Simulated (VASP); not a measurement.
# GaAs (Imm2) in VASP: G0W0 quasiparticle levels with PBEsol

Aim: the G0W0 quasiparticle levels of GaAs with PBEsol.

Program: VASP 6.6.1. These are calculated values, not measurements. Logs are shortened: lines on timing, memory, paths and dates and some standing lists are left out, and cuts for length are marked.

### Step 1. The cell of the first run

Symmetry: Imm2, No. 44, orthorhombic system. Conventional cell: a = 3.962 Å, b = 4.025 Å, c = 5.603 Å, α = 90.00°, β = 90.00°, γ = 90.00°. Ga (site symmetry mm2) has 4 As at 2.43 to 2.44 Å within 3.2 Å. As (site symmetry mm2) has 4 Ga at 2.43 to 2.44 Å within 3.2 Å.

### Step 2. G0W0 quasiparticle levels, PBEsol

Input file POSCAR:

```
GaAs
1.0
    0.0223259588      2.8237427850      2.8014168261
    2.8237427850      0.0223259588      2.8014168261
    2.8460687438      2.8460687438      0.0000000000
Ga As
1 1
Direct
    0.0011694892      0.0011694892     -0.0011694892
    0.2488305108      0.2488305108      0.2511694892
```

Input file INCAR.step1:

```
SYSTEM = GaAs
PREC = Accurate
ENCUT = 500
EDIFF = 1E-8
ISMEAR = 0
SIGMA = 0.01
LREAL = .False.
LASPH = .True.
NELM = 100
ALGO = Normal
LWAVE = .True.
LCHARG = .False.
GGA = PS
```

Input file INCAR.step2:

```
SYSTEM = GaAs
PREC = Accurate
ENCUT = 500
EDIFF = 1E-8
ISMEAR = 0
SIGMA = 0.01
LREAL = .False.
LASPH = .True.
NELM = 1
ALGO = Exact
LWAVE = .True.
LCHARG = .False.
GGA = PS
NBANDS = 110
LOPTICS = .True.
ISTART = 1
```

Input file INCAR.step3:

```
SYSTEM = GaAs
PREC = Accurate
ENCUT = 500
EDIFF = 1E-8
ISMEAR = 0
SIGMA = 0.01
LREAL = .False.
LASPH = .True.
ALGO = EVGW0
LWAVE = .False.
LCHARG = .False.
GGA = PS
NELMGW = 1
NBANDS = 110
ENCUTGW = 100.0
NOMEGA = 48
PRECFOCK = Fast
ISTART = 1
NBANDSGW = 17
```

Input file KPOINTS:

```
regular mesh
0
Gamma
  4 4 4
  0 0 0
```

Potentials or basis: VASP PAW PBE potentials, release 64 (Ga_d_GW, As_GW).

Command:

```
> cat potpaw_PBE.64/Ga_d_GW/POTCAR potpaw_PBE.64/As_GW/POTCAR > POTCAR
> cp INCAR.step1 INCAR
> mpirun -np 1 vasp_std > vasp.out
> cp INCAR.step2 INCAR
> mpirun -np 1 vasp_std > vasp.out
> cp INCAR.step3 INCAR
> mpirun -np 1 vasp_std > vasp.out
```

OUTCAR:

```text
SYSTEM = GaAs
   PREC = Accurate
   ENCUT = 500
   EDIFF = 1E-8
   ISMEAR = 0
   LREAL = .False.
   LASPH = .True.
   GGA = PS
   NELMGW = 1
   ENCUTGW = 100.0
   PRECFOCK = Fast
   ISTART = 1

 ion  position               nearest neighbor table
   1  0.001  0.001  0.999-   2 2.43   2 2.43   2 2.44   2 2.44
   2  0.249  0.249  0.251-   1 2.43   1 2.43   1 2.44   1 2.44

  LATTYP: Found a body centered orthorhombic cell.
 ALAT       =     3.9618016695
 B/A-ratio  =     1.0159390481
 C/A-ratio  =     1.4142135623

  Lattice vectors:

 A1 = (   2.8237427850,   0.0223259588,  -2.8014168261)
 A2 = (  -2.8237427850,  -0.0223259588,  -2.8014168261)
 A3 = (   0.0223259588,   2.8237427850,   2.8014168261)

Analysis of symmetry for initial positions (statically):
=====================================================================
 Subroutine PRICEL returns:
 Original cell was already a primitive cell.

 Routine SETGRP: Setting up the symmetry group for a
 body centered orthorhombic supercell.

 Subroutine GETGRP returns: Found  4 space group operations
 (whereof  4 operations were pure point group operations)
 out of a pool of  8 trial point group operations.

The static configuration has the point symmetry C_2v.

Analysis of symmetry for dynamics (positions and initial velocities):
=====================================================================
 Subroutine PRICEL returns:
 Original cell was already a primitive cell.

 Routine SETGRP: Setting up the symmetry group for a
 body centered orthorhombic supercell.

 Subroutine GETGRP returns: Found  4 space group operations
 (whereof  4 operations were pure point group operations)
 out of a pool of  8 trial point group operations.

The dynamic configuration has the point symmetry C_2v.

 Subroutine INISYM returns: Found  4 space group operations
 (whereof  4 operations are pure point group operations),
 and found     1 'primitive' translations

----------------------------------------------------------------------------------------

                                     Primitive cell

  volume of cell :      44.6715

  direct lattice vectors                    reciprocal lattice vectors
[... 46 lines left out ...]
  0.500000  0.000000  0.000000      2.000000
  0.250000  0.250000  0.000000      2.000000
  0.500000  0.250000  0.000000      4.000000
 -0.250000  0.250000  0.000000      2.000000
[... 10 lines left out ...]
  0.250000  0.250000  0.500000      2.000000
 -0.250000  0.250000  0.500000      2.000000
   k-points           NKPTS =     18   k-points in BZ     NKDIM =     64   number of bands    NBANDS=    110
   number of dos      NEDOS =    301   number of ions     NIONS =      2
   total plane-waves  NPLWV =  27000
   dimension x,y,z NGX =    30 NGY =   30 NGZ =   30
   dimension x,y,z NGXF=    60 NGYF=   60 NGZF=   60
   ions per type =               1   1
   NGX,Y,Z   is equivalent  to a cutoff of  12.54, 12.54, 12.39 a.u.
   NGXF,Y,Z  is equivalent  to a cutoff of  25.08, 25.08, 24.78 a.u.
 SYSTEM =  GaAs
   PREC   = accura    normal or accurate (medium, high low for compatibility)
   ISTART =      1    job   : 0-new  1-cont  2-samecut
   ICHARG =      0    charge: 1-file 2-atom 10-const
   ISPIN  =      1    spin polarized calculation?
   LNONCOLLINEAR =      F non collinear calculations
   LSORBIT =      F    spin-orbit coupling
   LASPH  =      T    aspherical Exc in radial PAW
   ENCUT  =  500.0 eV  36.75 Ry    6.06 a.u.   7.25  7.25  7.34*2*pi/ulx,y,z
   NELM   =     60;   NELMIN=  2; NELMDL=  0     # of ELM steps
   EDIFF  = 0.1E-07   stopping-criterion for ELM
   LREAL  =      F    real-space projection
   EDIFFG = 0.1E-06   stopping-criterion for IOM
   NSW    =      0    number of steps for IOM
   IBRION =     -1    ionic relax: 0-MD 1-quasi-New 2-CG
   NFREE  =      0    steps in history (QN), initial steepest desc. (CG)
   ISIF   =      0    stress and relaxation
   ISYM   =      3    0-nonsym 1-usesym 2-fastsym
   POTIM  = 0.5000    time-step for ionic-motion
   TEBEG  =    0.0;   TEEND  =   0.0 temperature during run
   PSTRESS=    0.0 pullay stress
   NELECT =      18.0000    total number of electrons
   NUPDOWN=      -1.0000    fix difference up-down
   EMIN   =  10.00;   EMAX   =-10.00  energy-range for DOS
   EFERMI =   0.00;   METHOD = LEGACY
   ISMEAR =     0;   SIGMA  =   0.01  broadening in eV -4-tet -1-fermi 0-gaus
   EFERMI_NEDOS =   21; number of points for ismear=-14 and -15
   IALGO  =     38    algorithm
   IMIX   =      4    mixing-type and parameters
     AMIX     =   0.40;   BMIX     =  1.00
     AMIX_MAG =   1.60;   BMIX_MAG =  1.00
  volume/ion in A,a.u.               =      22.34       150.73
  Fermi-wavevector in a.u.,A,eV,Ry     =   1.209174  2.285007 19.893095  1.462101
  Thomas-Fermi vector in A             =   2.344759
   LORBIT       =      0    0 simple, 1 ext, 2 COOP (PROOUT), +10 PAW based schemes
   GGA     = PS    functional components
   LHFCALC =     T    Hartree Fock is set to
   PRECFOCK=fast      Normal, Fast or Accurate (Low or Medium for compatibility)
   ENCUT4O =  -1.0   cutoff for four orbital integrals eV
   NKREDX  =     1    reduce k-point grid by
   NKREDY  =     1    reduce k-point grid by
   NKREDZ  =     1    reduce k-point grid by
   AEXX    =    1.0000 exact exchange contribution
   HFSCREEN=    0.0000 screening length (either q_TF or 0.3 A-1)
   HFSCREENC=   0.0000 screening length for correlation (either q_TF or 0.3 A-1)
   ENCUTFOCK=  -1.0 apply spherical cutoff to Coloumb kernel
   IVDW    =     0    specifies the selected vdW correction
   LEPSILON=     F    determine dielectric tensor
   LRPA    =     F    only Hartree local field effects (RPA)
   LRPAFORCE           =     F    calculate RPA forces
   ENCUTGW             = 100.0    cutoff for response function in eV
   ENCUTGWSOFT         =  80.0    soft cutoff for Coulomb kernel in GW response function in eV
   ENCUTLF             =  -1.0    cutoff for local field effects
   NELMGW              =     1    number of iterations in solving QP/BSE equation
   NELMHF              =     1    number of iterations in the inner HF iteration
   NKREDLFX            =     1    NKREDLFY  =   1   NKREDLFZ  =   1
 non-spin polarized calculation
 Gauss-broadening in eV      SIGMA  =   0.01
  energy-cutoff  :      500.00
  volume of cell :       44.67
 maximum number of plane-waves:      1151
 NGX is ok and might be reduce to    30
  NGX = 16; NGY = 16; NGZ = 16
   NGX = 15   NGY = 15   NGZ = 15
 maximum number of plane-waves:       113
 NGX is ok and might be reduce to    14

 QP shifts <psi_nk| G(iteration)W_0 |psi_nk>: iteration 1
 for sc-GW calculations column KS-energies equals QP-energies in previous step
 and V_xc(KS)=  KS-energies - (<T + V_ion + V_H > + <T+V_H+V_ion>^1  + <V_x>^1)

 k-point   1 :       0.0000    0.0000    0.0000
  band No.  KS-energies  QP-energies   sigma(KS)   V_xc(KS)     V^pw_x(r,r')   Z            occupation Imag(sigma)

      1     -10.9830     -13.5809     -25.5092     -21.6727     -35.0041       0.6771       2.0000       0.2878
      2     -10.9830     -13.5809     -25.5092     -21.6727     -35.0041       0.6771       2.0000       0.2878
      3     -10.9830     -13.5809     -25.5092     -21.6727     -35.0041       0.6771       2.0000       0.2878
      4     -10.9018     -13.5265     -25.6430     -21.7762     -35.1180       0.6788       2.0000       0.2565
      5     -10.9018     -13.5265     -25.6430     -21.7762     -35.1180       0.6788       2.0000       0.2565
      6      -8.9646      -9.2476     -11.7013     -11.2597     -18.1200       0.6409       2.0000       0.9942
[... 353 lines left out ...]
      3     -10.9366     -13.5491     -25.5956     -21.7490     -35.0988       0.6792       2.0000       0.2806
      4     -10.9119     -13.5295     -25.6133     -21.7555     -35.0915       0.6785       2.0000       0.2589
      5     -10.8982     -13.5194     -25.6400     -21.7809     -35.1237       0.6792       2.0000       0.2562
      6      -6.3252      -6.6382     -13.0376     -12.5839     -18.6522       0.6900       2.0000       0.7431
[... 9 lines left out ...]
     16      17.0853      17.2556      -9.5044      -9.7316      -3.4158       0.7497       0.0000      -0.6387
     17      17.5048      17.7109      -9.9119     -10.1892      -3.6118       0.7432       0.0000      -0.6403
```

OUTCAR.step1:

```text
SYSTEM = GaAs
   PREC = Accurate
   ENCUT = 500
   EDIFF = 1E-8
   ISMEAR = 0
   LREAL = .False.
   LASPH = .True.
[... 502 lines left out ...]
      2.84607      2.84607      0.00655         0.000000      0.000000     -0.009932
      1.42303      1.42303      1.39416        -0.000000     -0.000000      0.009932
 -----------------------------------------------------------------------------------
    total drift:                                0.000003      0.000003     -0.000156

  FREE ENERGIE OF THE ION-ELECTRON SYSTEM (eV)
  ---------------------------------------------------
  free  energy   TOTEN  =        -8.8960625213 eV

  energy  without entropy=       -8.8960625213  energy(sigma->0) =       -8.89606252
```

OUTCAR.step2:

```text
SYSTEM = GaAs
   PREC = Accurate
   ENCUT = 500
   EDIFF = 1E-8
[... 982 lines left out ...]
  --------------------------------------------------------------------------------------------------------------
     0.00000   104.56133   104.56133   124.87291   -17.53699     0.00000     0.00000
     1.28527    14.14785    14.14785    12.76969    -1.06945     0.00000     0.00000
     2.57054   -19.62498   -19.62498   -18.61142    -1.28185     0.00000     0.00000
     3.85581    17.28813    17.28813    18.31695    -4.09133     0.00000     0.00000
     5.14108    -9.44306    -9.44306    -6.16538    -1.04170     0.00000     0.00000
     6.42635    -7.75486    -7.75486    -7.87308     0.08935     0.00000     0.00000
[... 92 lines left out ...]
   125.95647     0.96580     0.96580     0.96568     0.00018     0.00000     0.00000
   127.24174     0.96665     0.96665     0.96653     0.00017     0.00000     0.00000
```

It took 7.3 min on 1 thread of Intel Xeon 8259CL, shared host; peak memory 0.65 GiB.

Results:

- Quasiparticle gap: 1.41 eV
- Least direct quasiparticle gap: 1.41 eV
- Band gap of the starting levels on the mesh: 0.46 eV
- Least direct gap of the starting levels on the mesh: 0.46 eV

Caveat: the k points lie up to 0.49 Å⁻¹ apart; screening cutoff and mesh are small and nothing is extrapolated, so the quasiparticle values aren't converged.

A second look at the settings:

There is a warning in the output of the VASP run above:

```
Automatic setting of frequency mesh for GW failed. Frequency mesh
properly not suitable for determining QP energies. Consider
increasing number of kpoints.
```

The frequency grid, with NOMEGA = 48 and OMEGAMAX left to VASP, is too coarse for a Kohn–Sham gap of 0.46 eV. The warning speaks of k-points, but it appears when OMEGAMAX/NOMEGA is more than about half the Kohn–Sham gap, and a denser frequency grid ends it on the same k mesh.

So the calculation was run again with these lines in the INCAR, all else as before:

```
NOMEGA = 144
OMEGAMAX = 30
```

The warning no longer appears. A third run, with NOMEGA = 240, tests whether that is enough.

|  | first run | second run | third run |
| --- | --- | --- | --- |
| quasiparticle gap (eV) | 1.41 | 1.40 | 1.38 |

Here the coarse grid did little harm: the three gaps lie within 0.03 eV. That could only be known by checking. The k mesh, the bands and the response cutoff are unchanged, so this says nothing about their convergence.

All runs used VASP 6.6.1, the later ones in a build with local bug fixes that don't change this comparison. The second took 184 s on one core of an Intel Xeon 6975P-C, on a shared host.
